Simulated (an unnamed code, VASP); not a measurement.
# Cross-check of Ag between VASP and the unnamed code, part 2 of 2

Wanted: the spread between two codes on one cell, functional and k mesh. Of the first pair: The structure shown is the end of the unnamed-code relaxation below.

VASP 6.6.1 and the unnamed code.

So far. Step 4 (Side by side): The largest component of a force difference here is 9 meV/Å. Where the cell holds vacuum, a pressure given here is an average over it and none of the material.

## Step 6: VASP: single point, PBEsol, pair 2

Level of this step: PBEsol; plane waves and PAW (Ag) (VASP).

The same cell, functional, mesh and smearing now go to VASP, with its own data sets.

INCAR reads:

```
SYSTEM = Ag
PREC = Accurate
ENCUT = 400
EDIFF = 1E-06
NELM = 120
ISMEAR = 1
SIGMA = 0.2
LREAL = .FALSE.
ALGO = Normal
GGA = PS
NBANDS = 22
LASPH = .TRUE.
LORBIT = 11
LWAVE = .FALSE.
LCHARG = .FALSE.
ISIF = 2
LDIPOL = .TRUE.
IDIPOL = 3
DIPOL = 0.5 0.5 0.267
LVHAR = .TRUE.
GGA_COMPAT = .FALSE.
NELMDL = -8
KPAR = 2
```

POSCAR reads:

```
Ag
1.0
    2.8264996335      0.0000000000      0.0000000000
   -1.4132498167      2.4478204864      0.0000000000
    0.0000000000      0.0000000000     33.2223477600
Ag
3
Direct
    0.0000000000      0.0000000000      0.1958244008
    0.3333333333      0.6666666667      0.2665552135
    0.6666666667      0.3333333333      0.3372860262
```

KPOINTS reads:

```
Automatic mesh
0
Gamma
18 18 1
0 0 0
```

The projector-augmented-wave data sets are Ag (PBE family, release 64).

On the command line:

```
mpirun -np 2 vasp_std
```

Numbers of over 12 decimals in the logs are rounded to 6 here.

Log:

```text
[banner, memory and clock lines left out]
running    2 mpi-ranks, on    1 nodes
[...]
[... a notice as in an earlier step ...]

 LDA part: xc-table for (Slater+PW92), standard interpolation
 POSCAR, INCAR and KPOINTS ok, starting setup
[...]
entering main loop
       N       E                     dE             d eps       ncg     rms          rms(c)
DAV:   1     0.184063172645E+03    0.18406E+03   -0.11523E+04  1674   0.947E+02
DAV:   2    -0.379979162994E+01   -0.18786E+03   -0.17832E+03  2094   0.226E+02
DAV:   3    -0.987703808354E+01   -0.60772E+01   -0.60147E+01  1874   0.462E+01
DAV:   4    -0.993286307528E+01   -0.55825E-01   -0.55727E-01  2084   0.480E+00
[...]
DAV:  21    -0.903140359407E+01   -0.38874E-05   -0.59868E-08  1204   0.899E-04    0.187E-04
DAV:  22    -0.903140489425E+01   -0.13002E-05   -0.32012E-08  1090   0.436E-04    0.107E-04
DAV:  23    -0.903140554223E+01   -0.64798E-06   -0.92452E-09  1144   0.299E-04
   1 F= -.90314055E+01 E0= -.90289870E+01  d E =-.725576E-02
```

OUTCAR, selected parts (step 6):

```text
  Total       -0.1839888     -0.1839888     -0.1783448     -0.0000000      0.0000000      0.0000000
  in kB       -1.2824583     -1.2824583     -1.2431179     -0.0000000      0.0000000      0.0000000
  external PRESSURE =      -1.2693448 kB  Pullay stress =       0.0000000 kB

 POSITION                                       TOTAL-FORCE (eV/Angst)
 -----------------------------------------------------------------------------------
      0.00000      0.00000      6.50575         0.000000      0.000000      0.009082
     -0.00000      1.63188      8.85559         0.000000      0.000000      0.000000
      1.41325      0.81594     11.20543        -0.000000      0.000000     -0.009082
 -----------------------------------------------------------------------------------
    total drift:                                0.000000     -0.000000      0.000186

  FREE ENERGIE OF THE ION-ELECTRON SYSTEM (eV)
  ---------------------------------------------------
  free  energy   TOTEN  =        -9.0314055422 eV

  energy  without entropy=       -9.0241497845  energy(sigma->0) =       -9.02898696

[... 1 part as in an earlier step ...]

[... 2 further parts left out ...]
[key lines of the parts left out:]
E-fermi :  -1.7018
```

The run ends at a pressure of -0.13 GPa, with forces up to 0.0091 eV/Å.

## Step 7: Differences

What differs besides the data sets and the points named for the pairs above, as far as they apply: the data sets hold 57 valence electrons in the unnamed code (on its PAW soft_1 files) and 33 in VASP; the cutoff is 420 eV in the unnamed code and 400 eV in VASP. Total energies have different zeros and are not compared.

The largest component of a force difference here is 9 meV/Å. Where the cell holds vacuum, a pressure given here is an average over it and none of the material.

## Step 8: VASP: zone-centre phonons, PBEsol

Second derivatives magnify differences that forces hide, and they need a tight electronic threshold.

Edit INCAR of step 6 so:

```diff
@@ -2,4 +2,4 @@
 PREC = Accurate
-ENCUT = 400
-EDIFF = 1E-06
+ENCUT = 500
+EDIFF = 1E-08
 NELM = 120
@@ -20,2 +20,3 @@
 LVHAR = .TRUE.
+IBRION = 8
 GGA_COMPAT = .FALSE.
```

POSCAR is that of step 6.

KPOINTS is that of step 6.

On the command line:

```
mpirun -np 2 vasp_std
```

Log:

```text
[... set-up lines as in an earlier step ...]
 entering main loop
       N       E                     dE             d eps       ncg     rms          rms(c)
DAV:   1     0.201502212190E+03    0.20150E+03   -0.12801E+04  1636   0.113E+03
DAV:   2    -0.268121121823E+01   -0.20418E+03   -0.19384E+03  2100   0.245E+02
DAV:   3    -0.986250278337E+01   -0.71813E+01   -0.71017E+01  1904   0.503E+01
DAV:   4    -0.993258254290E+01   -0.70080E-01   -0.70048E-01  2080   0.531E+00
[...]
DAV:  26    -0.903140052560E+01   -0.45114E-07   -0.42793E-11  1234   0.661E-05    0.934E-06
DAV:  27    -0.903140057065E+01   -0.45045E-07   -0.85692E-11  1054   0.369E-05    0.638E-06
DAV:  28    -0.903140057424E+01   -0.35889E-08    0.60864E-11  1126   0.255E-05
   1 F= -.90314006E+01 E0= -.90289833E+01  d E =-.725184E-02
 Linear response reoptimize wavefunctions to high precision
DAV:   1    -0.903140057583E+01   -0.15953E-08    0.71230E-11  1060   0.143E-05
DAV:   2    -0.903140057578E+01    0.50932E-10    0.75117E-11  1162   0.333E-06
 Linear response DOF=           4
 Linear response progress:
[...]
RMM:  11    -0.282951048463E+00    0.44132E-07   -0.25798E-09  6408   0.946E-06    0.153E-06
RMM:  12    -0.282951068977E+00   -0.20515E-07   -0.64770E-10  5511   0.751E-06    0.284E-07
RMM:  13    -0.282951073358E+00   -0.43807E-08   -0.96668E-11  4737   0.698E-06    0.498E-08
 first order change of Fermi-energy  -0.16382E-04
 force on displaced ion       2 direction 1 :  -1.141   0.000   0.000
 Linear response progress:
  Degree of freedom:   4/  4
       N       E                     dE             d eps       ncg     rms          rms(c)
RMM:   1    -0.435039040034E-01   -0.43504E-01    0.79639E+00  4755   0.913E+00
RMM:   2    -0.399142278934E+00   -0.35564E+00    0.56560E-02  2679   0.291E+00    0.699E-01
RMM:   3    -0.505427785077E+00   -0.10629E+00   -0.27636E-01  2816   0.238E+00    0.148E+00
RMM:   4    -0.335596645852E+00    0.16983E+00   -0.88794E-02  2535   0.134E+00    0.199E-01
[...]
RMM:  19    -0.333405102028E+00    0.99249E-07    0.75030E-09  2831   0.243E-05    0.438E-06
RMM:  20    -0.333405032577E+00    0.69451E-07    0.41787E-09  2739   0.200E-05    0.100E-06
RMM:  21    -0.333405036048E+00   -0.34706E-08    0.13032E-09  2310   0.893E-06    0.559E-07
 first order change of Fermi-energy   0.12273E+00
 force on displaced ion       2 direction 3 :  -0.000  -0.000  -5.560
 Linear response finished
```

Parts of OUTCAR (step 8):

```text
  Total       -0.0691557     -0.0691557     -0.0611925     -0.0000000      0.0000000      0.0000000
  in kB       -0.4820366     -0.4820366     -0.4265304     -0.0000000      0.0000000      0.0000000
  external PRESSURE =      -0.4635345 kB  Pullay stress =       0.0000000 kB

 POSITION                                       TOTAL-FORCE (eV/Angst)
 -----------------------------------------------------------------------------------
      0.00000      0.00000      6.50575        -0.000000      0.000000      0.009404
     -0.00000      1.63188      8.85559         0.000000      0.000000      0.000000
      1.41325      0.81594     11.20543         0.000000     -0.000000     -0.009404
 -----------------------------------------------------------------------------------
    total drift:                               -0.000000     -0.000000      0.000103

[... 1 part as in an earlier step ...]

[... 1 further part left out ...]
```

Energies printed during the response cycles are not total energies of the cell.

## Step 9: unnamed code: zone-centre phonons, PBEsol

The same cell, functional, mesh and smearing now go to the unnamed code, which takes its cutoff from its data sets.

The cell is taken from a series of runs on this material, whose earlier steps may have relaxed, scaled, displaced or heated it; both programs get it as it stands.

input.yaml reads:

```yaml
crystal:
  lattice:
    - [2.8264996335, 0.0, 0.0]
    - [-1.4132498167, 2.4478204864, 0.0]
    - [0.0, 0.0, 33.22234776]
  atoms:
    - { symbol: Ag, position: [0.0, 0.0, 0.1958244008] }
    - { symbol: Ag, position: [0.3333333333, 0.6666666667, 0.2665552135] }
    - { symbol: Ag, position: [0.6666666667, 0.3333333333, 0.3372860262] }
  periodic: [true, true, false]
kpoints:
  mp_grid: { grid: [18, 18, 1] }
hamiltonian:
  xc: pbesol
  pseudopotentials: { kind: paw, paw: { folder: soft_1 }, xc_functional: pbe }
scf:
  occupations: { method: methfessel_paxton, width: 0.2 }
output:
  eigenvalues: true
phonons:
  method: dfpt
```

On the command line:

```
dft run input.yaml --threads 4 --pin off --max-ram 16384MiB --backend cpu --events-out ev --progress --plain --runs-dir out
```

Log:

```text
[...]
ASR residual: 7.551e-5 → 0.000e0 eV/Å²; symmetrization residual: 7.386e-5 eV/Å²
  The last average, over the group as it would stand without the narrowing to the FFT grids, took up to 6.714e-6 eV/Å² of the zone centre's force constants
  ASR residual per site (eV/Å²): 4.90e-5 7.55e-5 1.22e-5
  Γ frequencies (cm⁻¹): 0.00 0.00 0.00 36.60 36.60 65.82 65.82 90.12 155.79
  non-analytic LO–TO correction: not included (Born effective charges unavailable; polar crystals: no LO–TO splitting at Γ)
[key lines of the parts left out:]
SCF converged after 12 iterations
Free energy (F): -22566.005256 eV
Fermi energy:    -4.600342 eV
```

It took 2.3 min on 4 threads of Arm Neoverse V1, shared host; peak memory 1.9 GiB.

## Step 10: Comparison

What differs besides the data sets and the points named for the pairs above, as far as they apply: the data sets hold 57 valence electrons in the unnamed code (on its PAW soft_1 files) and 33 in VASP; the cutoff is 420 eV in the unnamed code and 500 eV in VASP. Total energies have different zeros and are not compared.

Both answers:

```tsv
quantity	unnamed code	VASP	difference
optical mode 1 to 2 (cm⁻¹)	36.6	36.2	+0.4
optical mode 3 to 4 (cm⁻¹)	65.8	65.5	+0.43 %
optical mode 5 (cm⁻¹)	90.1	88.8	+1.54 %
optical mode 6 (cm⁻¹)	155.8	155.0	+0.48 %
```

Modes are paired by rising frequency, not by their patterns, so a pair may set unlike modes beside each other; they are those without the splitting of longitudinal modes. Where the cell holds vacuum, a pressure given here is an average over it and none of the material.

## Step 11: Outcome

```yaml
r_m_s_force_difference_single_point_pbesol_pair_1: 4.4 meV/Å
r_m_s_force_difference_single_point_pbesol_pair_2: 4.3 meV/Å
r_m_s_difference_of_the_optical_zone_centre_modes_each_program_s_sorted_by_frequency_zone_centre_phonons_pbesol: 0.69 cm⁻¹
difference_in_optical_mode_5_zone_centre_phonons_pbesol: +1.5 %
```

What this shows: The r.m.s. force difference is 4.4 meV/Å (single point, PBEsol, pair 1), within the 12 meV/Å picked in this series as the mark of a large difference. The data sets hold unlike numbers of valence electrons (57 in the unnamed code and 33 in VASP), so part of the differences may come from the potentials. Among the rows given in per cent, the largest difference of the zone-centre phonons, PBEsol pair is in optical mode 5, +1.5 %. What causes the difference of the zone-centre phonons, PBEsol pair stays open here. Such differences can come from data sets, numerical settings and the points named under the comparisons, not from the functional's error against experiment.

## Going back: the dipole correction in a response run

The input of VASP's phonon run in step 8 combines linear response (IBRION = 8) with the dipole correction (LDIPOL). VASP doesn't warn of that, but in this version the combination can spoil the modes that move atoms along the normal. The modes show it: a free slab can be moved in any direction at no cost, so three of them must be zero, yet only two lie within 10 cm⁻¹ of zero.

The rerun leaves the dipole correction out. Changes to INCAR:

```diff
-LDIPOL = .TRUE.
-IDIPOL = 3
-DIPOL = 0.5 0.5 0.267
-LVHAR = .TRUE.
-KPAR = 2
+KPAR = 4
```

KPAR shares the k points among the ranks. Before and after:

| run | LDIPOL |
| --- | --- |
| first run | on |
| rerun | off |
| finite displacements | on |

The modes in cm⁻¹, with imaginary ones negative and each column sorted, so that a row need not be the same vibration throughout:

| no. | first run | rerun | finite displacements | unnamed code, unchanged |
| --- | --- | --- | --- | --- |
| 1 | -13.0 | -0.2 | -0.1 | 0.0 |
| 2 | -0.2 | -0.2 | -0.1 | 0.0 |
| 3 | -0.2 | -0.1 | -0.1 | 0.0 |
| 4 | 36.2 | 36.2 | 36.3 | 36.6 |
| 5 | 36.2 | 36.2 | 36.3 | 36.6 |
| 6 | 65.5 | 65.5 | 65.4 | 65.8 |
| 7 | 65.5 | 65.5 | 65.4 | 65.8 |
| 8 | 88.8 | 89.0 | 89.1 | 90.1 |
| 9 | 155.0 | 154.5 | 154.5 | 155.8 |

Finite displacements (IBRION = 6) are an independent check, and do work with the dipole correction. Row by row, the rerun and that check differ by at most 0.2 cm⁻¹. The first run was on 2 MPI ranks of Intel Xeon Platinum 8488C (Sapphire Rapids), shared host. The new runs used another build of VASP 6.6.1, on 4 MPI ranks of AMD EPYC (Zen 4) in a virtual machine, shared host.

Row by row, the first run and the rerun differ most at no. 1 (-13.0 against -0.2 cm⁻¹). Row by row, the rerun and the unnamed code differ by at most 1.4 cm⁻¹. The new values replace the first ones. The other numbers above are still those of the first settings.

[Lines on the potential files, build, host, timing and source positions are cut from VASP's logs without a mark.]

[Logs are printed without paths, hosts, clocks, repeated set-up lines and the standing remarks that a program may print on its own settings, such as how far it seeks lower states.]

[Hosts, paths, dates, database ids (printed as entryN), source tags and the programs' standing remarks are cut or masked in the printed files.]

[VASP runs that did not converge can be left out without a line of their own.]
